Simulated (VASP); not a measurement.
Crystal: Mg2TeS.

```
CELL_PARAMETERS angstrom
-3.16742 3.13210 6.15694
3.05081 -3.05670 6.05976
3.14176 3.03103 -6.11877
ATOMIC_POSITIONS crystal
Mg 0.88067 0.44240 0.08771
Mg 0.36048 0.79254 0.93688
Mg 0.59180 0.70368 0.55505
Mg 0.15533 0.15516 0.54310
Te 0.74536 0.26019 0.47546
Te 0.94401 0.98683 0.93420
S 0.24344 0.77078 0.51406
S 0.51466 0.57281 0.04119
```

The cell was built by a generator and needn't be a form met in nature.

* Program: VASP 6.6.1
* Task: relaxation of cell and atoms
* Functional: PBE
* Potentials or basis: VASP PAW PBE potentials, release 64 (Mg, Te, S)
* Cutoff: 520 eV
* k mesh: 4 × 4 × 4
* Occupations: gaussian, width 0.05 eV
* Spin: no spin polarisation

At the start: pressure 3.2 GPa; volume 29.14 Å³/atom.

Task: How do energy, volume and symmetry change on relaxing?

Result: Over 19 steps the energy falls by 364.1 meV/atom and the volume is 28.15 Å³/atom (-3.4 %); space group I-42d (No. 122, to 0.05 Å).

Step by step:
```csv
step,energy change (eV),largest force (eV/Å),pressure (GPa),volume (Å³)
1,0.0000,6.9789,3.18,233.09
2,-1.8254,1.4658,-3.23,252.70
3,-2.0069,1.3519,-2.43,245.28
4,-2.0095,1.3287,-2.58,246.25
5,-2.4650,0.9710,-0.95,231.69
6,-2.6201,0.7759,1.66,217.39
7,-2.7807,0.3781,0.87,220.47
8,-2.7997,0.4136,0.60,221.97
9,-2.8504,0.2695,-0.28,226.32
10,-2.8537,0.2732,-0.56,227.87
11,-2.8802,0.2500,-0.09,225.56
12,-2.8871,0.2423,0.27,223.84
13,-2.8996,0.1563,0.01,225.13
14,-2.9008,0.1716,-0.08,225.69
15,-2.9082,0.0886,-0.10,225.74
16,-2.9098,0.0709,-0.10,225.77
17,-2.9115,0.0411,0.11,224.69
18,-2.9115,0.0335,0.13,224.53
19,-2.9127,0.0255,0.02,225.17
```

Final structure:
```
CELL_PARAMETERS angstrom
-3.05614 3.05296 6.02654
3.05316 -3.05839 6.02862
3.05815 3.05962 -6.02929
ATOMIC_POSITIONS crystal
Mg 0.86660 0.44088 0.05283
Mg 0.36666 0.85273 0.96593
Mg 0.57328 0.64908 0.46901
Mg 0.16139 0.14913 0.55544
Te 0.74128 0.27202 0.50960
Te 0.99221 0.02304 0.01116
S 0.24103 0.77383 0.51061
S 0.49330 0.52367 0.01306
```

Run time: the PBE cell relaxation behind this (8 atoms in its input) took 16 min (wall time) on 2 MPI ranks of AMD EPYC 7R13 (Zen 3). The command was `mpirun -np 2 vasp_std > vasp.out`. The host was shared with other jobs.

Follow-up:

The output of the VASP run above holds a warning:

```
You have a (more or less) 'small supercell' and for smaller cells
it is recommended to use the reciprocal-space projection scheme!
The real-space optimization is not efficient for small cells and it
is also less accurate ...
Therefore, set LREAL=.FALSE. in the INCAR file.
```

LREAL = Auto evaluates the projectors on a real-space grid. That approximation is meant to save time in large cells, and LREAL = .FALSE. avoids its error.

The run was repeated with this line in the INCAR, and nothing else changed:

```
LREAL = .FALSE.
```

The warning no longer appears.

|  | first run | second run |
| --- | --- | --- |
| relaxed volume per atom (Å³) | 28.15 | 28.08 |

Here the values hardly move, which could only be known by checking.

Both runs used VASP 6.6.1, the later one in a build with local bug fixes. The second took 19 min on one core of an Intel Xeon Platinum 8375C, on a shared host.
